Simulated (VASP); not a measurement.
# WC in VASP: notebook

WC is run at these levels: LDA; tasks: single point.

Everything below comes from runs of VASP 6.6.1. Logs are shortened: lines on timing, memory, paths and dates and some standing lists are left out, and cuts for length are marked.

## Step 1: The cell of the first run

The cell holds a slab with vacuum, 4 atoms: a = 3.101 Å, b = 3.101 Å, c = 9.798 Å, α = 90.00°, β = 90.00°, γ = 60.00°.

## Step 2: Single point, LDA

INCAR

```
PREC = Accurate
ENCUT = 520
EDIFF = 1E-6
ISMEAR = -1
SIGMA = 0.1
LREAL = F
LASPH = T
NELM = 80
ALGO = Normal
ISIF = 2
LWAVE = F
LCHARG = T
LDIPOL = T
IDIPOL = 3
DIPOL = 0.5 0.5 0.500
GGA = CA
LELF = T
LVHAR = T
LVACPOTAV = T
NBANDS = 26
```

KPOINTS

```
Automatic mesh
0
Gamma
  6 6 1
```

POSCAR

```
WC
1.0
    3.1009234508      0.0000000000      0.0000000000
    1.5504617254      2.6854784836      0.0000000000
    0.0000000000      0.0000000000      9.7978400929
W C
2 2
Direct
    0.0000000000      0.0000000000      0.3061899328
    0.3333333333      0.3333333333      0.5646033557
    0.6666666667      0.6666666667      0.4353966443
    0.0000000000      1.0000000000      0.6938100672
```

Potentials or basis: VASP PAW LDA potentials, release 64 (W_sv, C).

On the command line:

```sh
> cat potpaw_LDA.64/W_sv/POTCAR potpaw_LDA.64/C/POTCAR > POTCAR
> mpirun -np 1 vasp_std > vasp.out
```

OUTCAR:

```text
PREC = Accurate
   ENCUT = 520
   EDIFF = 1E-6
   ISMEAR = -1
   LREAL = F
   LASPH = T
   NELM = 80
   ISIF = 2
   GGA = CA

 ion  position               nearest neighbor table
   1  0.000  0.000  0.306-   3 2.19   3 2.19   3 2.19   2 3.10   2 3.10   2 3.10
   2  0.333  0.333  0.565-   3 2.19   3 2.19   3 2.19   4 2.19   4 2.19   4 2.19   1 3.10   1 3.10
                             1 3.10
   3  0.667  0.667  0.435-   2 2.19   2 2.19   2 2.19   1 2.19   1 2.19   1 2.19
   4  0.000  0.000  0.694-   2 2.19   2 2.19   2 2.19

  LATTYP: Found a hexagonal cell.
 ALAT       =     3.1009234508
 C/A-ratio  =     3.1596523579

  Lattice vectors:

 A1 = (  -1.5504617254,  -2.6854784836,   0.0000000000)
 A2 = (   3.1009234508,   0.0000000000,   0.0000000000)
 A3 = (   0.0000000000,   0.0000000000,   9.7978400929)

Analysis of symmetry for initial positions (statically):
=====================================================================
 Subroutine PRICEL returns:
 Original cell was already a primitive cell.

 Routine SETGRP: Setting up the symmetry group for a
 hexagonal supercell.

 Subroutine GETGRP returns: Found  6 space group operations
 (whereof  6 operations were pure point group operations)
 out of a pool of 24 trial point group operations.

The static configuration has the point symmetry C_3v.

Analysis of symmetry for dynamics (positions and initial velocities):
=====================================================================
 Subroutine PRICEL returns:
 Original cell was already a primitive cell.

 Routine SETGRP: Setting up the symmetry group for a
 hexagonal supercell.

 Subroutine GETGRP returns: Found  6 space group operations
 (whereof  6 operations were pure point group operations)
 out of a pool of 24 trial point group operations.

The dynamic configuration has the point symmetry C_3v.

 Subroutine INISYM returns: Found  6 space group operations
 (whereof  6 operations are pure point group operations),
 and found     1 'primitive' translations

----------------------------------------------------------------------------------------

                                     Primitive cell

  volume of cell :      81.5912

  direct lattice vectors                    reciprocal lattice vectors
     3.100923451  0.000000000  0.000000000     0.322484581 -0.186186560  0.000000000
     1.550461725  2.685478484  0.000000000     0.000000000  0.372373119  0.000000000
     0.000000000  0.000000000  9.797840093     0.000000000  0.000000000  0.102063311

  length of vectors
     3.100923451  3.100923451  9.797840093     0.372373119  0.372373119  0.102063311

  position of ions in fractional coordinates (direct lattice)
     0.000000000  0.000000000  0.306189933
     0.333333333  0.333333333  0.564603356
     0.666666667  0.666666667  0.435396644
     0.000000000  0.000000000  0.693810067

  ion indices of the primitive-cell ions
   primitive index   ion index
                 1           1
                 2           2
                 3           3
                 4           4

----------------------------------------------------------------------------------------

 KPOINTS: Automatic mesh

Automatic generation of k-mesh.
 Grid dimensions read from file:
 generate k-points for:    6    6    1

 Generating k-lattice:

  Cartesian coordinates                     Fractional coordinates (reciprocal lattice)
     0.053747430 -0.031031093  0.000000000     0.166666667 -0.000000000  0.000000000
     0.000000000  0.062062187  0.000000000     0.000000000  0.166666667  0.000000000
     0.000000000  0.000000000  0.102063311     0.000000000  0.000000000  1.000000000

  Length of vectors
     0.062062187  0.062062187  0.102063311

  Shift w.r.t. Gamma in fractional coordinates (k-lattice)
     0.000000000  0.000000000  0.000000000

 Subroutine IBZKPT returns following result:
 ===========================================

 Found      7 irreducible k-points:

 Following reciprocal coordinates:
            Coordinates               Weight
  0.000000  0.000000  0.000000      1.000000
  0.166667  0.000000  0.000000      6.000000
  0.333333  0.000000  0.000000      6.000000
  0.500000  0.000000  0.000000      3.000000
  0.333333  0.166667  0.000000      6.000000
  0.500000  0.166667  0.000000     12.000000
 -0.333333  0.333333  0.000000      2.000000
   k-points           NKPTS =      7   k-points in BZ     NKDIM =      7   number of bands    NBANDS=     26
   number of dos      NEDOS =    301   number of ions     NIONS =      4
   total plane-waves  NPLWV =  46080
   dimension x,y,z NGX =    24 NGY =   24 NGZ =   80
   dimension x,y,z NGXF=    48 NGYF=   48 NGZF=  160
   ions per type =               2   2
   NGX,Y,Z   is equivalent  to a cutoff of  12.87, 12.87, 13.57 a.u.
   NGXF,Y,Z  is equivalent  to a cutoff of  25.73, 25.73, 27.15 a.u.
 SYSTEM =  unknown system
   PREC   = accura    normal or accurate (medium, high low for compatibility)
[... 35 lines left out ...]
   AEXX    =    0.0000 exact exchange contribution
   IVDW    =     0    specifies the selected vdW correction
   LEPSILON=     F    determine dielectric tensor
   LRPA    =     F    only Hartree local field effects (RPA)
 non-spin polarized calculation
  energy-cutoff  :      520.00
  volume of cell :       81.59
 maximum number of plane-waves:      2212
   NGX = 11   NGY = 11   NGZ = 37

 dipolmoment           0.000000      0.000000     -0.057131 electrons x Angstroem

 number of electron      36.0000004 magnetization

 dipolmoment           0.000000      0.000000      0.085157 electrons x Angstroem

 Free energy of the ion-electron system (eV)
  ---------------------------------------------------
  ext. energy  EPLUGINS =         0.00000000
  ---------------------------------------------------
  free energy    TOTEN  =       -43.43071349 eV

  energy without entropy =      -43.34845797  energy(sigma->0) =      -43.38958573

 E-fermi :   2.9209     XC(G=0):  -9.2562

 val. band max:        2.8026681451   @ k =   0.1667   0.0000   0.0000
 cond. band min:       3.0566582647   @ k =   0.5000   0.0000   0.0000
 fundamental gap:      0.2539901196
 Fermi energy:         2.9208959204

 k-point     1 :       0.0000    0.0000    0.0000
  band No.  band energies     occupation
      1     -71.1892      2.00000
      2     -71.0234      2.00000
      3     -35.7700      2.00000
      4     -35.4789      2.00000
      5     -35.4789      2.00000
      6     -35.4599      2.00000
[... 18 lines left out ...]
     25       6.0870      0.00000
     26       8.9569      0.00000

 k-point     2 :       0.1667    0.0000    0.0000
  band No.  band energies     occupation
      1     -71.1829      2.00000
      2     -71.0177      2.00000
      3     -35.7440      2.00000
      4     -35.5957      2.00000
      5     -35.5063      2.00000
      6     -35.4548      2.00000
[... 18 lines left out ...]
     25       6.8150      0.00000
     26       9.0840      0.00000

 k-point     3 :       0.3333    0.0000    0.0000
  band No.  band energies     occupation
      1     -71.1700      2.00000
      2     -71.0061      2.00000
      3     -35.8351      2.00000
      4     -35.6699      2.00000
      5     -35.5605      2.00000
      6     -35.4956      2.00000
[... 18 lines left out ...]
     25       8.6405      0.00000
     26       9.6523      0.00000

 k-point     4 :       0.5000    0.0000    0.0000
  band No.  band energies     occupation
      1     -71.1636      2.00000
      2     -71.0003      2.00000
      3     -35.9400      2.00000
      4     -35.6710      2.00000
      5     -35.5874      2.00000
      6     -35.5360      2.00000
[... 18 lines left out ...]
     25       8.4957      0.00000
     26      10.2010      0.00000

 k-point     5 :       0.3333    0.1667    0.0000
  band No.  band energies     occupation
      1     -71.1732      2.00000
      2     -71.0090      2.00000
      3     -35.7670      2.00000
      4     -35.6716      2.00000
      5     -35.5750      2.00000
      6     -35.4645      2.00000
[... 18 lines left out ...]
     25       8.1047      0.00000
     26       9.2505      0.00000

 k-point     6 :       0.5000    0.1667    0.0000
  band No.  band energies     occupation
      1     -71.1636      2.00000
      2     -71.0003      2.00000
      3     -35.8839      2.00000
      4     -35.6618      2.00000
      5     -35.6375      2.00000
      6     -35.5110      2.00000
[... 18 lines left out ...]
     25       8.5464      0.00000
     26       9.5475      0.00000

 k-point     7 :      -0.3333    0.3333    0.0000
  band No.  band energies     occupation
      1     -71.1603      2.00000
      2     -70.9974      2.00000
      3     -35.8128      2.00000
      4     -35.7970      2.00000
      5     -35.6095      2.00000
      6     -35.4924      2.00000
[... 18 lines left out ...]
     25       8.5978      0.00000
     26       9.9826      0.00000

------------------------ aborting loop because EDIFF is reached ----------------------------------------

  FORCE on cell =-STRESS in cart. coord.  units (eV):
  Direction    XX          YY          ZZ          XY          YZ          ZX
  --------------------------------------------------------------------------------------
  -------------------------------------------------------------------------------------
  Total      -10.8491219    -10.8491219     -9.0121212      0.0000000      0.0000000      0.0000000
  in kB     -213.0404655   -213.0404655   -176.9679165      0.0000000      0.0000000      0.0000000
  external PRESSURE =    -201.0162825 kB  Pullay stress =       0.0000000 kB

 VOLUME and BASIS-vectors are now :
 -----------------------------------------------------------------------------
  energy-cutoff  :      520.00
  volume of cell :       81.59
      direct lattice vectors                 reciprocal lattice vectors
     3.100923451  0.000000000  0.000000000     0.322484581 -0.186186560  0.000000000
     1.550461725  2.685478484  0.000000000     0.000000000  0.372373119  0.000000000
     0.000000000  0.000000000  9.797840093     0.000000000  0.000000000  0.102063311

 POSITION                                       TOTAL-FORCE (eV/Angst)
 -----------------------------------------------------------------------------------
      0.00000      0.00000      3.00000        -0.000000     -0.000000      2.747597
      1.55046      0.89516      5.53189         0.000000     -0.000000      3.115399
      3.10092      1.79032      4.26595         0.000000      0.000000     -2.154137
      0.00000      0.00000      6.79784        -0.000000     -0.000000     -3.708859
 -----------------------------------------------------------------------------------
    total drift:                                0.000000      0.000000      0.026549

  FREE ENERGIE OF THE ION-ELECTRON SYSTEM (eV)
  ---------------------------------------------------
  free  energy   TOTEN  =       -43.4307134949 eV

  energy  without entropy=      -43.3484579715  energy(sigma->0) =      -43.38958573
```

It took 19 s on 1 thread of Intel Xeon 6975P-C, shared host; peak memory 0.17 GiB.

Results:

| Property | Result |
| --- | --- |
| Free energy | -43.4307 eV |
| Largest force | 3.709 eV/Å |
| Band gap on the k mesh | zero (band 18 reaches 3.06 eV, above the bottom of band 19 at 2.65 eV) |

Forces on the atoms (eV/Å):
```
W    0.000  0.000  2.748
W    0.000  0.000  3.115
C    0.000  0.000 -2.154
C    0.000  0.000 -3.709
```

Caveat: the k points lie up to 0.39 Å⁻¹ apart; spin-orbit coupling is left out, which moves the levels of the heavy elements.

## Step 3: Single point, LDA

This run uses another cell than the first one, of 24.56 Å³/atom, 1.204 times its volume.

INCAR

```
SYSTEM = WC
PREC     = Accurate       ! precision mode
ENCUT    = 520            ! plane-wave cutoff, eV
EDIFF    = 1E-7           ! SCF threshold, eV
ISMEAR   = -1             ! smearing method
SIGMA    = 0.1            ! smearing width, eV
LREAL    = .FALSE.        ! projectors in reciprocal space
LASPH    = .TRUE.         ! aspherical terms in the spheres
NELM     = 60             ! most SCF steps
ALGO     = Normal         ! electronic algorithm
ISIF     = 2              ! what is computed and relaxed
LWAVE    = .FALSE.        ! write WAVECAR
LCHARG   = .FALSE.        ! write CHGCAR
LDIPOL   = .TRUE.       
IDIPOL   = 3            
DIPOL    = 0.5 0.5 0.500
GGA      = CA             ! functional
NBANDS   = 26             ! bands
```

KPOINTS

```
Automatic mesh
0
G
  6 6 1
  0 0 0
```

POSCAR

```
WC
1.0
    3.1009234508      0.0000000000      0.0000000000
    1.5504617254      2.6854784836      0.0000000000
    0.0000000000      0.0000000000     11.7978400929
W C
2 2
Direct
    0.0000000000      0.0000000000      0.3390451107
    0.3333333333      0.3333333333      0.5536516298
    0.6666666667      0.6666666667      0.4463483702
    0.0000000000      1.0000000000      0.6609548893
```

Potentials or basis: VASP PAW LDA potentials, release 64 (W_sv, C).

On the command line:

```sh
> cat potpaw_LDA.64/W_sv/POTCAR potpaw_LDA.64/C/POTCAR > POTCAR
> mpirun -np 1 vasp_std > vasp.out
```

Wall time 23 s (1 thread of Intel Xeon 6975P-C, shared host); peak memory 0.18 GiB.

It converged, with:

* Free energy: -43.4260 eV
* Largest force: 3.721 eV/Å
* Band gap on the k mesh: zero (band 18 reaches 1.53 eV, above the bottom of band 19 at 1.13 eV)

Forces in eV/Å, atoms in the order of the input:
```
W    0.000  0.000  2.752
W    0.000  0.000  3.123
C    0.000  0.000 -2.154
C    0.000  0.000 -3.721
```

Levels at points of the mesh, in eV from the Fermi level:
```csv
k point,band 15,band 16,band 17,band 18,band 19,band 20,band 21,band 22
"(0.00, 0.00, 0.00)",-1.58,-1.58,-0.79,-0.27,-0.27,0.85,1.30,1.30
"(0.50, 0.00, 0.00)",-2.43,-0.87,-0.29,0.13,1.31,1.84,2.26,2.96
```

Caveat: the k points lie up to 0.39 Å⁻¹ apart; spin-orbit coupling is left out, which moves the levels of the heavy elements.

## Step 4: Single point, LDA

This run uses another cell than the first one, of 28.73 Å³/atom, 1.408 times its volume.

INCAR

```
PREC = Accurate ; ENCUT = 520
EDIFF = 1E-7 ; ISMEAR = -1
SIGMA = 0.1 ; LREAL = F
LASPH = T ; NELM = 80
ALGO = Normal ; ISIF = 2
LWAVE = F ; LCHARG = F
LDIPOL = T ; IDIPOL = 3
DIPOL = 0.5 0.5 0.500 ; NBANDS = 26
```

KPOINTS

```
Automatic mesh
0
Gamma
  6 6 1
```

POSCAR

```
WC
1.0
    3.1009234508      0.0000000000      0.0000000000
    1.5504617254      2.6854784836      0.0000000000
    0.0000000000      0.0000000000     13.7978400929
W C
2 2
Direct
    0.0000000000      0.0000000000      0.3623755578
    0.3333333333      0.3333333333      0.5458748141
    0.6666666667      0.6666666667      0.4541251859
    0.0000000000      1.0000000000      0.6376244422
```

On the command line:

```sh
> cat potpaw_LDA.64/W_sv/POTCAR potpaw_LDA.64/C/POTCAR > POTCAR
> mpirun -np 1 vasp_std > vasp.out
```

Wall time 30 s (1 thread of Intel Xeon 6975P-C, shared host); peak memory 0.2 GiB.

Results (log left out):

| Property | Result |
| --- | --- |
| Free energy | -43.4256 eV |
| Largest force | 3.721 eV/Å |
| Band gap on the k mesh | zero (band 18 reaches 0.44 eV, above the bottom of band 19 at 0.03 eV) |

Forces in eV/Å, atoms in the order of the input:
```
W    0.000  0.000  2.752
W    0.000  0.000  3.124
C    0.000  0.000 -2.155
C    0.000  0.000 -3.721
```

Levels at points of the mesh, in eV from the Fermi level:
```csv
k point,band 16,band 17,band 18,band 19,band 20,band 21
"(0.00, 0.00, 0.00)",-1.58,-0.79,-0.27,-0.27,0.86,1.30
"(0.50, 0.00, 0.00)",-0.87,-0.29,0.13,1.31,1.84,2.26
```

Caveat: the k points lie up to 0.39 Å⁻¹ apart; spin-orbit coupling is left out, which moves the levels of the heavy elements.

## Step 5: Single point, LDA

This run uses another cell than the first one, of 34.97 Å³/atom, 1.714 times its volume.

INCAR

```
PREC = Accurate ; ENCUT = 520
EDIFF = 1E-7 ; ISMEAR = -1
SIGMA = 0.1 ; LREAL = False
LASPH = True ; NELM = 60
ALGO = Normal ; ISIF = 2
LWAVE = False ; LCHARG = True
LDIPOL = True ; IDIPOL = 3
DIPOL = 0.5 0.5 0.500 ; GGA = CA
LELF = True ; LVHAR = True
LVACPOTAV = True ; NBANDS = 26
```

KPOINTS

```
regular mesh
0
Gamma
  6 6 1
```

POSCAR

```
WC
1.0
    3.1009234508      0.0000000000      0.0000000000
    1.5504617254      2.6854784836      0.0000000000
    0.0000000000      0.0000000000     16.7978400929
W C
2 2
Direct
    0.0000000000      0.0000000000      0.3869545111
    0.3333333333      0.3333333333      0.5376818296
    0.6666666667      0.6666666667      0.4623181704
    0.0000000000      1.0000000000      0.6130454889
```

On the command line:

```sh
> cat potpaw_LDA.64/W_sv/POTCAR potpaw_LDA.64/C/POTCAR > POTCAR
> mpirun -np 1 vasp_std > vasp.out
```

Run time: 43 s. Hardware: 1 thread of Intel Xeon 6975P-C, shared host; peak memory 0.21 GiB.

Results (log left out):

```
Free energy            : -43.4251 eV
Largest force          : 3.721 eV/Å
Band gap on the k mesh : zero (band 18 reaches -0.72 eV, above the bottom of band 19 at -1.13 eV)
```

Forces in eV/Å, atoms in the order of the input:
```
W    0.000  0.000  2.752
W    0.000  0.000  3.124
C    0.000  0.000 -2.155
C    0.000  0.000 -3.721
```

Levels at points of the mesh, in eV from the Fermi level:
```
           k point  band 15  band 16  band 17  band 18  band 19  band 20  band 21  band 22
(0.00, 0.00, 0.00)    -1.58    -1.58    -0.79    -0.27    -0.27     0.86     1.30     1.30
(0.50, 0.00, 0.00)    -2.43    -0.87    -0.29     0.13     1.31     1.84     2.26     2.96
```

Caveat: the k points lie up to 0.39 Å⁻¹ apart; spin-orbit coupling is left out, which moves the levels of the heavy elements.

## Step 6: Single point, LDA

This run uses another cell than the first one, of 41.22 Å³/atom, 2.021 times its volume.

INCAR

```
SYSTEM = WC
ALGO = Normal ; DIPOL = 0.5 0.5 0.500
EDIFF = 1E-6 ; ENCUT = 520
IDIPOL = 3 ; ISIF = 2
ISMEAR = -1 ; LASPH = .True.
LCHARG = .False. ; LDIPOL = .True.
LREAL = .False. ; LWAVE = .False.
NBANDS = 26 ; NELM = 60
PREC = Accurate ; SIGMA = 0.1
```

KPOINTS

```
k-points
0
Gamma
  6 6 1
  0 0 0
```

POSCAR

```
WC
1.0
    3.1009234508      0.0000000000      0.0000000000
    1.5504617254      2.6854784836      0.0000000000
    0.0000000000      0.0000000000     19.7978400929
W C
2 2
Direct
    0.0000000000      0.0000000000      0.4040844841
    0.3333333333      0.3333333333      0.5319718386
    0.6666666667      0.6666666667      0.4680281614
    0.0000000000      1.0000000000      0.5959155159
```

Potentials or basis: VASP PAW LDA potentials, release 64 (W_sv, C).

On the command line:

```sh
> cat potpaw_LDA.64/W_sv/POTCAR potpaw_LDA.64/C/POTCAR > POTCAR
> mpirun -np 1 vasp_std > vasp.out
```

Run time: 46 s. Hardware: 1 thread of Intel Xeon 6975P-C, shared host; peak memory 0.23 GiB.

Results (log left out):

| Quantity | Value |
| --- | --- |
| Free energy | -43.4247 eV |
| Largest force | 3.721 eV/Å |
| Band gap on the k mesh | zero (band 18 reaches -1.53 eV, above the bottom of band 19 at -1.93 eV) |

Forces on the atoms (eV/Å):
```
W    0.000  0.000  2.752
W    0.000  0.000  3.124
C    0.000  0.000 -2.155
C    0.000  0.000 -3.721
```

Levels at points of the mesh, in eV from the Fermi level:
| k point | band 14 | band 15 | band 16 | band 17 | band 18 | band 19 | band 20 | band 21 | band 22 | band 23 |
| --- | --- | --- | --- | --- | --- | --- | --- | --- | --- | --- |
| (0.00, 0.00, 0.00) | -2.95 | -1.58 | -1.58 | -0.79 | -0.27 | -0.27 | 0.86 | 1.30 | 1.30 | 2.61 |
| (0.50, 0.00, 0.00) | -4.19 | -2.43 | -0.87 | -0.29 | 0.13 | 1.31 | 1.84 | 2.26 | 2.96 | 3.23 |

Caveat: the k points lie up to 0.39 Å⁻¹ apart; spin-orbit coupling is left out, which moves the levels of the heavy elements.

## Step 7: Summary

| cell | gap on the mesh (eV) | largest force (eV/Å) |
| --- | --- | --- |
| a = 3.101, b = 3.101, c = 9.798 Å, angles 90.0, 90.0, 60.0°, 4 atoms | none | 3.71 |
| a = 3.101, b = 3.101, c = 11.798 Å, angles 90.0, 90.0, 60.0°, 4 atoms | none | 3.72 |
| a = 3.101, b = 3.101, c = 13.798 Å, angles 90.0, 90.0, 60.0°, 4 atoms | none | 3.72 |
| a = 3.101, b = 3.101, c = 16.798 Å, angles 90.0, 90.0, 60.0°, 4 atoms | none | 3.72 |
| a = 3.101, b = 3.101, c = 19.798 Å, angles 90.0, 90.0, 60.0°, 4 atoms | none | 3.72 |

Alike in all rows: task single point; level LDA; potentials or basis VASP PAW LDA potentials, release 64 (W_sv, C); no spin polarisation; k mesh 6 × 6 × 1; cutoff (eV) 520; smearing fermi-dirac 0.1 eV.

Caveats: all runs use coarse meshes; spin-orbit coupling is left out, which moves the levels of the heavy elements.

Absolute energies hang on the potentials; compare differences alone.

The «fundamental gap» in VASP's log is the distance between the sampled levels on either side of the Fermi energy, which even a metal has on a finite mesh.

Follow-up:

There is a warning in the output of one of the VASP runs behind these results (WC, LDA, 6×6×1 mesh):

```
The minimum charge density times volume of the cell along the axis
of the dipole correction is larger 1E-1, which could mean that your
workfunction is not accurate as there is no field free region in
your cell. Please consider either increasing the size of your cell
along the dipole correction (vacuum dimension) or perhaps
increasing the precision of your calculation.
```

The vacuum is too thin. The density hasn't died away where the dipole correction puts its step in the potential, so the correction isn't reliable.

The run was repeated with 8 Å more vacuum around the slab, and nothing else changed.

The warning no longer appears.

|  | first run | second run |
| --- | --- | --- |
| dipole moment along the normal (e·Å) | 0.085 | 0.064 |
| energy per atom, σ → 0 (eV) | -10.8474 | -10.8459 |
| largest force on an atom (eV/Å) | 3.709 | 3.721 |

With the change the dipole moment falls by 0.021 e·Å. As far as this setting goes, the second run's values are the better ones. The other settings are as before, and weren't tested. A separate warning, that VASP found no points to average the vacuum level over, does appear in the second run's output, so the level should be checked against the potential. The second run is a new one, and none of those above.

Both runs used VASP 6.6.1, the later one in a build with local bug fixes that don't change this comparison. The second took 45 s on one core of an Intel Xeon Platinum 8375C, on a shared host.
